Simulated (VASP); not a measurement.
# ZnCl2: GW quasiparticle gap, part 3 of 3

Aim: the quasiparticle gap of ZnCl2, and what it costs to get it. The cell has space group P4_2/nmc. The start is a cell from a database of measured crystal structures.

VASP 6.6.1, plane waves and PAW; the level of theory is named at each step.

So far, gap on the k-mesh (eV): step 4 (empty bands) 3.61.

The database entry behind the starting cell has ideal inner coordinates that were not refined, so it need not match the best structure at ambient conditions.

**5. evGW0**

This step: evGW0 on LDA; plane waves and PAW (Zn_sv_GW, Cl_GW) (VASP 6.6.1).

The lowest NBANDSGW levels in G are updated for four passes while W stays fixed, so the result depends less on the starting levels.

INCAR

```
SYSTEM = ZnCl2
PREC = Accurate
ENCUT = 430
ISMEAR = 0
SIGMA = 0.01
LREAL = .FALSE.
GGA = CA
NBANDS = 440
ALGO = EVGW0
NELMGW = 4
ENCUTGW = 120
NOMEGA = 48
PRECFOCK = Fast
NBANDSGW = 48
LWAVE = .FALSE.
LCHARG = .FALSE.
```

POSCAR

```
ZnCl2
1.0
    3.7000000000      0.0000000000      0.0000000000
    0.0000000000      3.7000000000      0.0000000000
    0.0000000000      0.0000000000     10.6700000000
Zn Cl
2 4
Direct
    0.0000000000      0.0000000000      0.0000000000
    0.5000000000      0.5000000000      0.5000000000
    0.0000000000      0.5000000000      0.1223474514
    0.0000000000      0.5000000000      0.6223474514
    0.5000000000      0.0000000000      0.3776525486
    0.5000000000      0.0000000000      0.8776525486
```

KPOINTS

```
Automatic mesh
0
Gamma
4 4 1
0 0 0
```

PAW data sets: Zn_sv_GW and Cl_GW (LDA family, release 64).

On the command line:

```sh
> mpirun -np 8 vasp_std
```

Output:

```text
[banner, memory and clock lines left out]
running    8 mpi-ranks, on    1 nodes
 distrk:  each k-point on    8 cores,    1 groups
 distr:  one band on    1 cores,    8 groups

 POSCAR found type information on POSCAR ZnCl
 POSCAR found :  2 types and       6 ions
 [... a notice as in an earlier step ...]

|                                                                             |
|           W    W    AA    RRRRR   N    N  II  N    N   GGGG   !!!           |
|           W    W   A  A   R    R  NN   N  II  NN   N  G    G  !!!           |
|           W    W  A    A  R    R  N N  N  II  N N  N  G       !!!           |
|           W WW W  AAAAAA  RRRRR   N  N N  II  N  N N  G  GGG   !            |
|           WW  WW  A    A  R   R   N   NN  II  N   NN  G    G                |
|           W    W  A    A  R    R  N    N  II  N    N   GGGG   !!!           |
|                                                                             |
|     The default for ENCUTGWSOFT is different in this version of VASP.       |
|     please manually set ENCUTGWSOFT =120 in the INCAR file.                 |
|                                                                             |

 LDA part: xc-table for (Slater(with rela. corr.)+CA(PZ))
 , standard interpolation
 found WAVECAR, reading the header
 POSCAR, INCAR and KPOINTS ok, starting setup
 FFT: planning ... GRIDC
 FFT: planning ... GRID_SOFT
 FFT: planning ... GRID
 reading WAVECAR
 the WAVECAR file was read successfully
 initial charge from wavefunction
 available memory per node:     60.78 GB, setting MAXMEM to     62242

 The Fermi energy was updated, please check that it is located mid-gap
 values below the HOMO (VB) or above the LUMO (CB) will cause erroneous energies
 E-fermi :   1.3312

 calculate exact exchange contribution
 the WAVEDER file was read successfully
|                                                                             |
|           W    W    AA    RRRRR   N    N  II  N    N   GGGG   !!!           |
|           W    W   A  A   R    R  NN   N  II  NN   N  G    G  !!!           |
|           W    W  A    A  R    R  N N  N  II  N N  N  G       !!!           |
|           W WW W  AAAAAA  RRRRR   N  N N  II  N  N N  G  GGG   !            |
|           WW  WW  A    A  R   R   N   NN  II  N   NN  G    G                |
|           W    W  A    A  R    R  N    N  II  N    N   GGGG   !!!           |
|                                                                             |
|     Automatic setting of frequency mesh for GW failed. Frequency mesh       |
|     properly not suitable for determining QP energies. Consider             |
|     increasing number of kpoints.                                           |
|                                                                             |

energies w=
    0.000    0.000    1.756    0.000    3.506    0.000    5.243    0.000
    6.961    0.000    8.657    0.000   10.326    0.000   11.966    0.000
   13.578    0.000   15.161    0.000   16.716    0.000   18.246    0.000
   19.753    0.000   21.242    0.000   22.715    0.000   24.178    0.000
   25.635    0.000   27.092    0.000   28.554    0.000   30.027    0.000
   31.517    0.000   33.033    0.000   34.581    0.000   36.170    0.000
   37.810    0.000   39.511    0.000   41.285    0.000   43.147    0.000
   45.112    0.000   47.200    0.000   49.434    0.000   51.840    0.000
   54.453    0.000   57.312    0.000   60.468    0.000   63.985    0.000
   67.943    0.000   72.449    0.000   77.642    0.000   83.709    0.000
   90.910    0.000   99.614    0.000  110.361    0.000  123.978    0.000
  141.793    0.000  166.084    0.000  201.112    0.000  255.886    0.000
 responsefunction array rank=     448
 LDA part: xc-table for (Slater(with rela. corr.)+CA(PZ))
 , standard interpolation

 min. memory requirement per mpi rank    327.1 MB, per node   2616.5 MB

 allocating   6 responsefunctions rank=   448
 shmem allocating  48 responsefunctions rank=   448
 response function shared by NCSHMEM nodes    1
 Doing            6  frequencies on each core in blocks of           48
NQ=   1    0.0000    0.0000    0.0000,
|.........|.........|.........|.........|.........|.........|.........|.........
 performed        695000 updates of chi_q(r,r)
[... 17 lines left out ...]
NQ=   6    0.5000    0.5000    0.0000,
|.........|.........|.........|.........|.........|.........|.........|.........
 performed       5605000 updates of chi_q(r,r)
 total number of BLAS operations       8542.19 Gflops
 resolving degeneracies of screened two electron integrals

 calculate QP shifts <psi_nk| G(iteration)W_0 |psi_nk>: iteration 1
 allocating   6 responsefunctions rank=   448
 shmem allocating  48 responsefunctions rank=   448
 response function shared by NCSHMEM nodes    1
 Doing            6  frequencies on each core in blocks of           48
NQ=   1    0.0000    0.0000    0.0000,
|.........|.........|.........|.........|.........|.........|.........|.........
 performed        695000 updates of chi_q(r,r)
 total number of BLAS operations       1111.21 Gflops
NQ=   2    0.2500    0.0000    0.0000,
|.........|.........|.........|.........|.........|.........|.........|.........
 performed       1812000 updates of chi_q(r,r)
 total number of BLAS operations       2802.98 Gflops
NQ=   3    0.5000    0.0000    0.0000,
|.........|.........|.........|.........|.........|.........|.........|.........
 performed       2676000 updates of chi_q(r,r)
 total number of BLAS operations       4081.20 Gflops
NQ=   4    0.2500    0.2500    0.0000,
|.........|.........|.........|.........|.........|.........|.........|.........
 performed       3793000 updates of chi_q(r,r)
 total number of BLAS operations       5742.00 Gflops
NQ=   5    0.5000    0.2500    0.0000,
|.........|.........|.........|.........|.........|.........|.........|.........
 performed       4910000 updates of chi_q(r,r)
 total number of BLAS operations       7426.01 Gflops
NQ=   6    0.5000    0.5000    0.0000,
|.........|.........|.........|.........|.........|.........|.........|.........
 performed       5605000 updates of chi_q(r,r)
 total number of BLAS operations       8542.19 Gflops
 resolving degeneracies of screened two electron integrals

 calculate QP shifts <psi_nk| G(iteration)W_0 |psi_nk>: iteration 2
 allocating   6 responsefunctions rank=   448
 shmem allocating  48 responsefunctions rank=   448
 response function shared by NCSHMEM nodes    1
 Doing            6  frequencies on each core in blocks of           48
NQ=   1    0.0000    0.0000    0.0000,
|.........|.........|.........|.........|.........|.........|.........|.........
 performed        695000 updates of chi_q(r,r)
 total number of BLAS operations       1111.21 Gflops
NQ=   2    0.2500    0.0000    0.0000,
|.........|.........|.........|.........|.........|.........|.........|.........
 performed       1812000 updates of chi_q(r,r)
 total number of BLAS operations       2802.98 Gflops
NQ=   3    0.5000    0.0000    0.0000,
|.........|.........|.........|.........|.........|.........|.........|.........
 performed       2676000 updates of chi_q(r,r)
 total number of BLAS operations       4081.20 Gflops
NQ=   4    0.2500    0.2500    0.0000,
|.........|.........|.........|.........|.........|.........|.........|.........
 performed       3793000 updates of chi_q(r,r)
 total number of BLAS operations       5742.00 Gflops
NQ=   5    0.5000    0.2500    0.0000,
|.........|.........|.........|.........|.........|.........|.........|.........
 performed       4910000 updates of chi_q(r,r)
 total number of BLAS operations       7426.01 Gflops
NQ=   6    0.5000    0.5000    0.0000,
|.........|.........|.........|.........|.........|.........|.........|.........
 performed       5605000 updates of chi_q(r,r)
 total number of BLAS operations       8542.19 Gflops
 resolving degeneracies of screened two electron integrals

 calculate QP shifts <psi_nk| G(iteration)W_0 |psi_nk>: iteration 3
 allocating   6 responsefunctions rank=   448
 shmem allocating  48 responsefunctions rank=   448
 response function shared by NCSHMEM nodes    1
 Doing            6  frequencies on each core in blocks of           48
NQ=   1    0.0000    0.0000    0.0000,
|.........|.........|.........|.........|.........|.........|.........|.........
 performed        695000 updates of chi_q(r,r)
 total number of BLAS operations       1111.21 Gflops
NQ=   2    0.2500    0.0000    0.0000,
|.........|.........|.........|.........|.........|.........|.........|.........
 performed       1812000 updates of chi_q(r,r)
 total number of BLAS operations       2802.98 Gflops
NQ=   3    0.5000    0.0000    0.0000,
|.........|.........|.........|.........|.........|.........|.........|.........
 performed       2676000 updates of chi_q(r,r)
 total number of BLAS operations       4081.20 Gflops
NQ=   4    0.2500    0.2500    0.0000,
|.........|.........|.........|.........|.........|.........|.........|.........
 performed       3793000 updates of chi_q(r,r)
 total number of BLAS operations       5742.00 Gflops
NQ=   5    0.5000    0.2500    0.0000,
|.........|.........|.........|.........|.........|.........|.........|.........
 performed       4910000 updates of chi_q(r,r)
 total number of BLAS operations       7426.01 Gflops
NQ=   6    0.5000    0.5000    0.0000,
|.........|.........|.........|.........|.........|.........|.........|.........
 performed       5605000 updates of chi_q(r,r)
 total number of BLAS operations       8542.19 Gflops
 resolving degeneracies of screened two electron integrals

 calculate QP shifts <psi_nk| G(iteration)W_0 |psi_nk>: iteration 4
 entering main loop
```

Elapsed: 8.3 min, on 8 MPI ranks of Intel Xeon Platinum 8488C (Sapphire Rapids), shared host; peak memory 3.2 GiB; 66 min of CPU time.

Parts of OUTCAR (step 5):

```text
   k-points           NKPTS =      6   k-points in BZ     NKDIM =     16   number of bands    NBANDS=    440

   NELECT =      68.0000    total number of electrons

 E-fermi :   1.3312

 QP shifts <psi_nk| G(iteration)W_0 |psi_nk>: iteration 1
 for sc-GW calculations column KS-energies equals QP-energies in previous step
 and V_xc(KS)=  KS-energies - (<T + V_ion + V_H > + <T+V_H+V_ion>^1  + <V_x>^1)
 k-point   1 :       0.0000    0.0000    0.0000
  band No.  KS-energies  QP-energies   sigma(KS)   V_xc(KS)     V^pw_x(r,r')   Z            occupation Imag(sigma)
    ...
     31      -0.7622      -2.3995     -18.4107     -16.3719     -20.9881       0.8031       2.0000       0.5500
     32      -0.5624      -2.1690     -19.1142     -17.1149     -21.6320       0.8036       2.0000       0.5187
     33      -0.4748      -2.0629     -18.5334     -16.5580     -21.0341       0.8040       2.0000       0.5321
     34      -0.4748      -2.0629     -18.5334     -16.5580     -21.0341       0.8040       2.0000       0.5321
     35       3.1371       4.5693      -9.7672     -11.4664      -6.5707       0.8429       0.0000      -0.3957
     36       4.4127       6.0440     -11.5103     -13.4688      -8.2054       0.8329       0.0000      -0.4278
     37       4.9795       6.3160      -8.4227      -9.9925      -5.2788       0.8514       0.0000      -0.4213
     38       5.4384       6.8283      -8.7815     -10.4218      -5.5152       0.8474       0.0000      -0.4428
    ...

 k-point   2 :       0.2500    0.0000    0.0000
  band No.  KS-energies  QP-energies   sigma(KS)   V_xc(KS)     V^pw_x(r,r')   Z            occupation Imag(sigma)
    ...
     31      -1.0015      -2.6738     -17.9193     -15.8403     -20.4280       0.8044       2.0000       0.5561
     32      -0.9499      -2.5944     -18.3973     -16.3527     -20.9151       0.8044       2.0000       0.5418
     33      -0.7309      -2.3798     -18.0850     -16.0318     -20.6160       0.8031       2.0000       0.5552
     34      -0.5285      -2.1448     -18.1603     -16.1485     -20.6400       0.8035       2.0000       0.5434
     35       4.2364       5.8158     -10.5392     -12.4262      -7.2012       0.8370       0.0000      -0.4269
     36       4.6466       6.3266     -11.0052     -13.0167      -7.6036       0.8352       0.0000      -0.4385
     37       6.4733       7.9432      -9.0872     -10.8281      -5.7513       0.8443       0.0000      -0.4793
     38       6.5431       7.9207      -8.4035     -10.0271      -5.0603       0.8485       0.0000      -0.4737
    ...

 QP shifts <psi_nk| G(iteration)W_0 |psi_nk>: iteration 2
 k-point   1 :       0.0000    0.0000    0.0000
  band No. old QP-enery  QP-energies   sigma(KS)   T+V_ion+V_H  V^pw_x(r,r')   Z            occupation Imag(sigma)
    ...
     31      -2.3995      -2.6707     -18.3450      15.6097     -20.9881       0.8077       2.0000       0.5564
     32      -2.1690      -2.4382     -19.0546      16.5525     -21.6320       0.8085       2.0000       0.5230
     33      -2.0629      -2.3273     -18.4732      16.0833     -21.0341       0.8084       2.0000       0.5359
     34      -2.0629      -2.3273     -18.4732      16.0833     -21.0341       0.8084       2.0000       0.5359
     35       4.5693       4.7032      -9.8760      14.6034      -6.5707       0.8467       0.0000      -0.4104
     36       6.0440       6.1791     -11.6760      17.8816      -8.2054       0.8360       0.0000      -0.4537
     37       6.3160       6.4407      -8.5099      14.9720      -5.2788       0.8529       0.0000      -0.4306
     38       6.8283       6.9567      -8.8806      15.8601      -5.5152       0.8488       0.0000      -0.4558
    ...

 QP shifts <psi_nk| G(iteration)W_0 |psi_nk>: iteration 3
 k-point   1 :       0.0000    0.0000    0.0000
  band No. old QP-enery  QP-energies   sigma(KS)   T+V_ion+V_H  V^pw_x(r,r')   Z            occupation Imag(sigma)
    ...
     31      -2.6707      -2.7183     -18.3393      15.6097     -20.9881       0.8082       2.0000       0.5568
     32      -2.4382      -2.4859     -19.0496      16.5525     -21.6320       0.8098       2.0000       0.5231
     33      -2.3273      -2.3738     -18.4680      16.0833     -21.0341       0.8090       2.0000       0.5359
     34      -2.3273      -2.3738     -18.4680      16.0833     -21.0341       0.8090       2.0000       0.5359
     35       4.7032       4.7113      -9.8907      14.6034      -6.5707       0.8474       0.0000      -0.4127
     36       6.1791       6.1861     -11.6941      17.8816      -8.2054       0.8365       0.0000      -0.4563
     37       6.4407       6.4490      -8.5216      14.9720      -5.2788       0.8530       0.0000      -0.4320
     38       6.9567       6.9654      -8.8931      15.8601      -5.5152       0.8491       0.0000      -0.4574
    ...

 QP shifts <psi_nk| G(iteration)W_0 |psi_nk>: iteration 4
 k-point   1 :       0.0000    0.0000    0.0000
  band No. old QP-enery  QP-energies   sigma(KS)   T+V_ion+V_H  V^pw_x(r,r')   Z            occupation Imag(sigma)
    ...
     31      -2.7183      -2.7272     -18.3390      15.6097     -20.9881       0.8084       2.0000       0.5567
     32      -2.4859      -2.4948     -19.0494      16.5525     -21.6320       0.8100       2.0000       0.5230
     33      -2.3738      -2.3824     -18.4677      16.0833     -21.0341       0.8090       2.0000       0.5358
     34      -2.3738      -2.3824     -18.4677      16.0833     -21.0341       0.8090       2.0000       0.5358
     35       4.7113       4.7108      -9.8927      14.6034      -6.5707       0.8475       0.0000      -0.4130
     36       6.1861       6.1855     -11.6963      17.8816      -8.2054       0.8366       0.0000      -0.4566
     37       6.4490       6.4489      -8.5232      14.9720      -5.2788       0.8531       0.0000      -0.4322
     38       6.9654       6.9653      -8.8948      15.8601      -5.5152       0.8492       0.0000      -0.4576
    ...

[... 8 parts as in an earlier step ...]

[... 20 further parts left out ...]
```

Numbers from this step:

```yaml
quasiparticle_gap_on_the_mesh: 7.093 eV
smallest_direct_quasiparticle_gap_on_the_mesh: 7.093 eV
gap_of_the_starting_orbitals_on_the_mesh: 3.612 eV
```

QP gap by iteration, by row:

| iteration | gap (eV) | direct gap (eV) |
| --- | --- | --- |
| 1 | 6.632 | 6.632 |
| 2 | 7.03 | 7.03 |
| 3 | 7.085 | 7.085 |
| 4 | 7.093 | 7.093 |

GW takes the gap from 3.612 to 7.093 eV. The last pass still moved it by +8 meV. The value holds for 440 bands, ENCUTGW = 120 eV and this mesh, and isn't shown to be converged in them. VASP warns that the automatic setting of its frequency mesh failed and advises more k points, so the value is in doubt.

**6. Summary of results**

```yaml
evgw0_on_lda_440_bands_encutgw_120_ev_nomega_48_mesh_4x4x1: 3.612 → 7.093 eV
```

What this shows: evGW0 gives a quasiparticle gap of 7.093 eV on the mesh, 3.48 eV over the LDA gap on the same mesh. On mesh and path the starting valence top lies at Γ and the conduction bottom at Γ, so the starting gap is direct. Both points lie on the GW mesh. In evGW0 the first pass, which is the one-shot result, gives 6.632 eV and pass 4 gives 7.093 eV; the last pass changed the gap by +8 meV, so the loop is converged. Bands, response cutoff and mesh weren't tested for convergence. On a mesh this coarse the value is a test of cost more than a converged gap. The exchange of the semicore shells in Zn_sv_GW enters in full, while their correlation needs a response cutoff well above 120 eV, so that run isn't converged and its gap can overshoot. VASP warned that the automatic setting of its frequency mesh failed, and advised more k points, in all GW runs. Those values are in doubt. Not tabulated here, as repeats of values shown or as unfit to read for their mesh, reference level or band range: gaps (relaxation); eps2 curves (empty bands); eps1 curves and static values (empty bands).

**Correction: the frequency grid was too coarse**

The log of the run of step 5 flags a fault:

```text
 -----------------------------------------------------------------------------
|                                                                             |
|           W    W    AA    RRRRR   N    N  II  N    N   GGGG   !!!           |
|           W    W   A  A   R    R  NN   N  II  NN   N  G    G  !!!           |
|           W    W  A    A  R    R  N N  N  II  N N  N  G       !!!           |
|           W WW W  AAAAAA  RRRRR   N  N N  II  N  N N  G  GGG   !            |
|           WW  WW  A    A  R   R   N   NN  II  N   NN  G    G                |
|           W    W  A    A  R    R  N    N  II  N    N   GGGG   !!!           |
|                                                                             |
|     Automatic setting of frequency mesh for GW failed. Frequency mesh       |
|     properly not suitable for determining QP energies. Consider             |
|     increasing number of kpoints.                                           |
|                                                                             |
 -----------------------------------------------------------------------------
```

NOMEGA = 48 has to cover frequencies up to 256 eV, and near 10 eV its points are 1.67 eV apart. Its first step, 1.76 eV, is too large beside a starting gap of 3.61 eV. The warning suggests more k points, but the grid itself can be refined on the same mesh. Unless CSHIFT is set, fewer frequencies also mean a wider broadening of the response, and a wide broadening shifts the quasiparticle levels.

The rerun takes more frequencies, sets the end of the grid's dense part (OMEGAMAX), and fixes CSHIFT so that grid and broadening can be tested one at a time. After a fresh ground state and empty bands, the GW step runs with these changes:

```diff
-NOMEGA = 48
+NOMEGA = 384
+MAXMEM = 1400
+OMEGAMAX = 30
+CSHIFT = 0.2
```

MAXMEM only caps each rank's memory. Started by `mpirun -np 11 vasp_std`, it gives these band edges in OUTCAR:

```text
 k-point   1 :       0.0000    0.0000    0.0000
  band No. old QP-enery  QP-energies   sigma(KS)   T+V_ion+V_H  V^pw_x(r,r')   Z            occupation Imag(sigma)
    ...
     34      -2.1008      -2.1118     -18.1982      16.0833     -21.0341       0.7775       2.0000       0.0376
     35       4.4773       4.4778     -10.1256      14.6034      -6.5707       0.8273       0.0000      -0.0330
```

One finer run alone wouldn't show convergence, so it is part of a series:

| run | NOMEGA | OMEGAMAX (eV) | CSHIFT (eV) | spacing near 10 eV (eV) | grid warning | gap (eV) | wall time |
| --- | --- | --- | --- | --- | --- | --- | --- |
| first run | 48 | default | default | 1.67 | yes | 7.093 | 8.3 min |
| the same again | 48 | default | default | 1.67 | yes | 7.094 | 10 min |
| test | 192 | 30 | 0.4 | 0.30 | no | 6.606 | 12 min |
| test | 192 | 30 | 0.2 | 0.30 | no | 6.589 | 8.9 min |
| rerun | 384 | 30 | 0.2 | 0.15 | no | 6.590 | 22 min |

Doubling the grid from 192 to 384 points moves the gap by 1 meV, and the warning is gone. Halving the broadening from 0.4 to 0.2 eV moves it by 17 meV. So the frequency integration is now good to about 0.02 eV. The first run was on 8 MPI ranks of Intel Xeon Platinum 8488C (Sapphire Rapids), shared host. The new runs used another build of VASP 6.6.1, on 11 MPI ranks of AMD EPYC (Zen 4) in a virtual machine, shared host.

The quasiparticle gap on this mesh is 6.59 eV, not 7.09 eV: the first grid put it 0.50 eV (8 %) too high. The GW correction to the starting gap is +2.98 eV in place of +3.48 eV. Anything else that rests on VASP's first quasiparticle levels still carries the first grid's error. The reruns keep the bands, response cutoff and k mesh of the first, so they say nothing about convergence in those.

[Lines on the potential files, build, host, timing and source positions are cut from VASP's logs without a mark.]

[Logs are printed without paths, hosts, clocks, repeated set-up lines and the standing remarks that a program may print on its own settings, such as how far it seeks lower states.]

[Hosts, paths, dates, database ids (printed as entryN), source tags and the programs' standing remarks are cut or masked in the printed files.]

[Pressures printed for these runs are not shown converged in the cutoff: they can be off by several GPa and have the wrong sign.]

[In band tables of VASP the shares of atoms and orbitals are scaled to a sum of 1 inside the atoms' spheres.]
